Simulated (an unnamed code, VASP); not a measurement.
# Cross-check of SiTe2 between VASP and the unnamed code, part 2 of 2

Wanted: the spread between two codes on one cell, functional and k mesh. The cell is taken from a series of runs on this material, whose earlier steps may have relaxed, scaled, displaced or heated it; both programs get it as it stands.

VASP 6.6.1 and the unnamed code.

So far: The starting structure; VASP: zone-centre phonons, PBE.

**3. The unnamed code: zone-centre phonons, PBE**

Level of this step: the unnamed code beside VASP: Kohn-Sham DFT, plane waves, PBE (unnamed code).

The unnamed code runs on its PAW soft_1 files.

The same cell, functional, mesh and smearing now go to the unnamed code, which takes its cutoff from its data sets.

Contents of input.yaml:

```yaml
crystal:
  lattice:
    - [3.5422608276, 0.0, 0.0]
    - [-1.7711304138, 3.0676878635, 0.0]
    - [0.0, 0.0, 31.0]
  atoms:
    - { symbol: Si, position: [0.3333333333, 0.6666666667, 0.3225806452] }
    - { symbol: Te, position: [0.6666666667, 0.3333333333, 0.3845074955] }
    - { symbol: Te, position: [0.6666666667, 0.3333333333, 0.2606537949] }
  periodic: [true, true, false]
kpoints:
  mp_grid: { grid: [15, 15, 1] }
hamiltonian:
  xc: pbe
  pseudopotentials: { kind: paw, paw: { folder: soft_1 } }
scf:
  occupations: { method: methfessel_paxton, width: 0.2 }
output:
  eigenvalues: true
phonons:
  method: dfpt
```

Launch:

```console
> dft run input.yaml --threads 4 --pin off --max-ram 16384MiB --backend cpu --events-out ev --progress --plain --runs-dir out
```

Numbers of over 12 decimals in the logs are rounded to 6 here.

The program printed:

```text
Warning: crystal.symmetry: narrowed to the stabiliser of the run's FFT grids — unitary ops 12 → 6. A phonons.method: dfpt run fills in the rows of the dynamical matrix that it does not solve by its symmetry operations, which is exact only for operations that map its FFT grids onto themselves: filled in by any other, the frequencies could depend on the order in which like atoms are typed, or, by more than the grids' own error, on where the crystal sits among the grids' points. Excluded: 6 operations. The run can therefore solve more perturbations, solve them on more k-points, or both, and cost more. [rest of the remark cut]
Engine: dft, aarch64-unknown-linux-gnu
Pseudopotentials: kind: paw
Pseudopotential: Si, paw, valence charge 4, recommended cutoff 420 eV (normal), soft_1/Si.paw
Pseudopotential: Te, paw, valence charge 16, recommended cutoff 420 eV (normal), soft_1/Te.paw
Functional definition: PBE
  parameter kappa = 0.804
  parameter beta = 0.066725
  exchange = pbe_x(kappa = kappa, mu = beta*pi^2/3)
  correlation = pbe_c(beta = beta)
Crystal: 3 atoms, lattice volume = 336.863 Å³
Basis set: ecut = 420 eV, 6529 PW (Γ), exchange–correlation on 48×48×432 points (8 copies of the dense FFT grid, shifted against one another)
Bands: 22, of which v1, the nominal top of the filled ones, is band 18 counted from 1 (17 counted from 0)
Symmetry: 12 space group operations
k-points: 64 of 225 (irreducible under 2 space group operations, time reversal used)
Non-local potential: Si, projectors of the file, l = 0: 2, l = 1: 2, l = 2: 1
Non-local potential: Te, projectors of the file, l = 0: 2, l = 1: 2, l = 2: 2, l = 3: 1
PAW form: soft (Blöchl's): semilocal exchange-correlation on the pseudo side does not see the compensation charge
PAW one-centre angular grid: Si, 110 points (default); XC on 64 Gauss nodes
PAW one-centre angular grid: Te, 590 points (default); XC on 64 Gauss nodes
Initial density: superposition of atomic densities (neutral atoms: chi_scale 0, normalization atom)
Initial wavefunctions: pseudopotential atomic-orbital guess
Functional: x = pbe(κ = 0.804, μ = 0.219515), c = pbe(β = 0.066725)
iter 1 solved again at ethr=1.82e-3 eV; its pass at ethr=3.10e-3 eV (dr2=6.55e-1 eV) is discarded
SCF iter   1: F=—  HF=-14595.136135 eV  |F-HF|=—  |Δ(HF+E_count)|=         —  Δρ=8.49e-3  dr2=6.84e-1  ethr=1.82e-3  ⟨swp⟩=1.3  Hψ=13100  notcnv=0
preconditioner: auto → LDOS  [metal: Δε(μ)=0.044 eV  Ē_g=8.015 eV  σ=0.200 eV  W_gap=0.19  n_scr=18 (ndim 8)  ℏωp=8.1 eV  f_vac=0.731  D(μ)=1.64/eV (n_scr^D=8)  β→1.0]
SCF iter   2: F=—  HF=-14595.061621 eV  |F-HF|=—  |Δ(HF+E_count)|=   7.45e-2  S|Δr|=    0.00e0  Δρ=3.54e-3  dr2=2.14e-1  ethr=1.82e-3  ⟨swp⟩=4.4  Hψ=3386  notcnv=0  defer=2
SCF iter   3: F=—  HF=-14595.032270 eV  |F-HF|=—  |Δ(HF+E_count)|=   2.94e-2  S|Δr|=    0.00e0  Δρ=1.37e-3  dr2=1.74e-2  ethr=5.95e-4  ⟨swp⟩=3.6  Hψ=3457  notcnv=0  defer=9
SCF iter   4: F=—  HF=-14595.029110 eV  |F-HF|=—  |Δ(HF+E_count)|=   3.16e-3  S|Δr|=    0.00e0  Δρ=1.97e-4  dr2=2.67e-4  ethr=4.83e-5  ⟨swp⟩=3.8  Hψ=3154  notcnv=0  defer=9
SCF iter   5: F=—  HF=-14595.029161 eV  |F-HF|=—  |Δ(HF+E_count)|=   5.06e-5  S|Δr|=    0.00e0  Δρ=4.56e-5  dr2=9.63e-6  ethr=7.42e-7  ⟨swp⟩=3.5  Hψ=2870  notcnv=0  defer=9
SCF iter   6: F=—  HF=-14595.029167 eV  |F-HF|=—  |Δ(HF+E_count)|=   6.85e-6  S|Δr|=    0.00e0  Δρ=6.61e-6  dr2=1.63e-7  ethr=2.67e-8  ⟨swp⟩=3.7  Hψ=3396  notcnv=0  defer=9
SCF iter   7: F=—  HF=-14595.029213 eV  |F-HF|=—  |Δ(HF+E_count)|=   4.57e-5  S|Δr|=    0.00e0  Δρ=9.29e-7  dr2=1.81e-9  ethr=4.54e-10  ⟨swp⟩=3.7  Hψ=3189  notcnv=0  defer=8
SCF iter   8: F=—  HF=-14595.029213 eV  |F-HF|=—  |Δ(HF+E_count)|=   2.73e-8  S|Δr|=    0.00e0  Δρ=1.81e-7  dr2=7.83e-11  ethr=5.02e-12  ⟨swp⟩=3.6  Hψ=3248  notcnv=0  defer=8
SCF iter   9: F=-14595.029213 eV  HF=-14595.029213 eV  |F-HF|=2.07e-10  |Δ(HF+E_count)|=   2.13e-9  S|Δr|=    0.00e0  Δρ=4.57e-8  dr2=4.86e-12  ethr=1.00e-12  ⟨swp⟩=17.3  Hψ=12392  notcnv=0
SCF 1 converged in 9 iterations: F = -14595.029213 eV  dr2 = 4.86e-12
  greatest PAW one-centre occupation: 0.998 electrons in one spin orbital (limit 2), on the Te atom at site 1 (counted from 0), in its partial waves of l = 2
DFPT response loops at Γ: preconditioner auto → none (partly filled bands, converged f_vac=0.735); β = 0.50; Broyden in place of MSR1
SCF converged after 9 iterations
Stability not checked: this state was not tested for a lower state beside it, because cold or Methfessel-Paxton smearing, or corrected tetrahedra, fill the levels in a way that the test cannot read (fill_not_monotonic; see scf.lower_state_search)
Free energy (F): -14595.029213 eV
Harris-Foulkes:  -14595.029213 eV  (|F-HF|=2.07e-10)
Internal energy: -14595.026015 eV  (E = F + TS)
E sigma→0 (E₀):  -14595.028414 eV
Entropy (-TS):   -0.003198 eV (-1.066 meV/atom)
Fermi energy:    -4.728126 eV
Step filling:    the computed levels leave a gap of 0.0000 eV = 0.0 smearing widths at the electron count; against every level under it full and every level over it empty, smearing changes F+E_penalty+E_count by -2.079 meV and its σ→0 estimate by -1.279 meV
--- Per-component energies (eV) ---
  E_band       = -990.122684
  E_kinetic    = 383.250741
  E_local      = -63542.419575  (includes V_loc(G=0)·N_el)
  E_nonlocal   = 152.478057
  E_hartree    = 31528.241377
  E_xc         = -301.214665
  E_vxc        = -251.204298  (∫ρ·V_xc dr)
  E_paw        = -9850.902560  (= ΣΔE_a)
  E_vpaw       = -788.710474  (= ΣTr[D̂ρ^β])
  E_aug_tail   = 0.000221  (compensation charges beyond the density's cutoff)
  E_ewald      = 27035.540388
  E_smearing   = -0.003198  (= −TS)
  E_closure    = -0.000000  (closes the sum)
  Σ components = -14595.029213   (vs F -14595.029213, Δ=0.00e0)
--- Band table (eV; the first three rows and the last of 64) ---
  k-point 0: bands = [... 14 lower, -4.0741, -4.0741, -3.5998, -2.9462, -2.9462, -1.0963, -1.0963, -0.8056]
  k-point 1: bands = [... 14 lower, -4.8596, -4.2496, -3.4903, -3.2798, -3.0649, -1.3190 (-1.3190°), -0.9430, -0.6788]
  k-point 2: bands = [... 14 lower, -6.0962, -4.6566, -4.6325, -3.3697, -3.1390, -1.8024, -0.6460, -0.4480]
  k-point 63: bands = [... 14 lower, -8.8065, -8.2250, -6.6379, -5.8265, -4.7480, -2.6456, -0.7542, -0.5783]
  ° read free of the cell's end (the report's vacuum.weakly_bound_levels)
--- Phonons (Γ-DFPT): 6 representative perturbations + reference, on 64 of 225 k-points (Σ response iterations 22) ---
  ASR residual: 8.795e-5 → 0.000e0 eV/Å²; symmetrization residual: 1.043e-5 eV/Å²
  The last average, over the group as it would stand without the narrowing to the FFT grids, took up to 3.726e-6 eV/Å² of the zone centre's force constants
  ASR residual per site (eV/Å²): 2.50e-5 8.78e-5 8.79e-5
  Γ frequencies (cm⁻¹): 0.00 0.00 0.00 57.95 57.95 109.72 147.71 147.71 169.43
  non-analytic LO–TO correction: not included (Born effective charges unavailable; polar crystals: no LO–TO splitting at Γ)
```

Wall time 70 s (4 threads of Arm Neoverse V2, shared host); peak memory 1.8 GiB.

**4. Side by side**

Known differences besides the potentials themselves: the unnamed code cuts the interaction across the vacuum, VASP repeats the sheet with a dipole correction (LDIPOL); the data sets hold 36 valence electrons in the unnamed code (on its PAW soft_1 files) and 16 in VASP; the cutoff is 420 eV in the unnamed code and 500 eV in VASP. Total energies have different zeros and are not compared.

Compared:

| quantity | unnamed code | VASP | difference |
| --- | --- | --- | --- |
| frequency 1 of the sorted lists (cm⁻¹) | 0.0 | -161.3 | +161.3 |

That frequency is where the two lists differ most. Here are all the zone-centre modes by rising frequency (cm⁻¹; imaginary ones negative). Three are rigid translations and should lie at zero:

| program | modes |
| --- | --- |
| unnamed code | 0.0, 0.0, 0.0, 58.0, 58.0, 109.7, 147.7, 147.7, 169.4 |
| VASP | -161.3, 0.0, 0.0, 59.5, 59.5, 109.7, 148.7, 148.7, 167.6 |

Not compared: the zone-centre modes one by one (VASP has an acoustic mode far from zero). Where the cell holds vacuum, a pressure given here is an average over it and none of the material.

**5. What came out**

| Property | Result |
| --- | --- |
| difference in frequency 1 of the sorted lists (zone-centre phonons, PBE) | 161 cm⁻¹ |

What this shows: The difference in frequency 1 of the sorted lists is 161 cm⁻¹ (zone-centre phonons, PBE). The data sets hold unlike numbers of valence electrons (36 in the unnamed code and 16 in VASP), so part of the differences may come from the potentials. What causes the difference of the zone-centre phonons, PBE pair stays open here. How closely two codes agree says nothing of how well the functional describes the real material.

**Correction: the dipole correction in a response run**

The run discussed here is shown in an earlier part, not in this one.

The input of VASP's phonon run of SiTe2 at PBE combines linear response (IBRION = 8) with the dipole correction (LDIPOL). VASP doesn't warn of that, but in this version the combination can spoil the modes that move atoms along the normal. The modes show it: a free slab can be moved in any direction at no cost, so three of them must be zero, yet only two lie within 10 cm⁻¹ of zero.

The rerun leaves the dipole correction out. Changes to INCAR:

```diff
-LDIPOL = .TRUE.
-IDIPOL = 3
-DIPOL = 0.5 0.5 0.323
-LVHAR = .TRUE.
-KPAR = 2
+KPAR = 4
```

KPAR shares the k points among the ranks. Before and after:

| run | LDIPOL |
| --- | --- |
| first run | on |
| rerun | off |
| finite displacements | on |

The modes in cm⁻¹, with imaginary ones negative and each column sorted, so that a row need not be the same vibration throughout:

| no. | first run | rerun | finite displacements | unnamed code, unchanged |
| --- | --- | --- | --- | --- |
| 1 | -161.3 | 0.0 | 0.0 | 0.0 |
| 2 | 0.0 | 0.0 | 0.0 | 0.0 |
| 3 | 0.0 | 0.0 | 0.0 | 0.0 |
| 4 | 59.5 | 59.5 | 58.1 | 58.0 |
| 5 | 59.5 | 59.5 | 58.1 | 58.0 |
| 6 | 109.7 | 109.7 | 109.9 | 109.7 |
| 7 | 148.7 | 148.7 | 148.9 | 147.7 |
| 8 | 148.7 | 148.7 | 148.9 | 147.7 |
| 9 | 167.6 | 171.1 | 171.3 | 169.4 |

Finite displacements (IBRION = 6) are an independent check, and do work with the dipole correction. Row by row, the rerun and that check differ by at most 1.4 cm⁻¹. The first run was on 2 MPI ranks of AMD EPYC 9R45 (Zen 5), shared host. The new runs used another build of VASP 6.6.1, on 4 MPI ranks of AMD EPYC (Zen 4) in a virtual machine, shared host.

Row by row, the first run and the rerun differ most at no. 1 (-161.3 against 0.0 cm⁻¹). Row by row, the rerun and the unnamed code differ by at most 1.7 cm⁻¹. These values supersede the first ones. Other numbers and conclusions above still rest on the first settings, and may be off too.

[Lines on the potential files, build, host, timing and source positions are cut from VASP's logs without a mark.]

[Logs are printed without paths, hosts, clocks, repeated set-up lines and the standing remarks that a program may print on its own settings, such as how far it seeks lower states.]

[Hosts, paths, dates, database ids (printed as entryN), source tags and the programs' standing remarks are cut or masked in the printed files.]

[VASP runs that did not converge can be left out without a line of their own.]
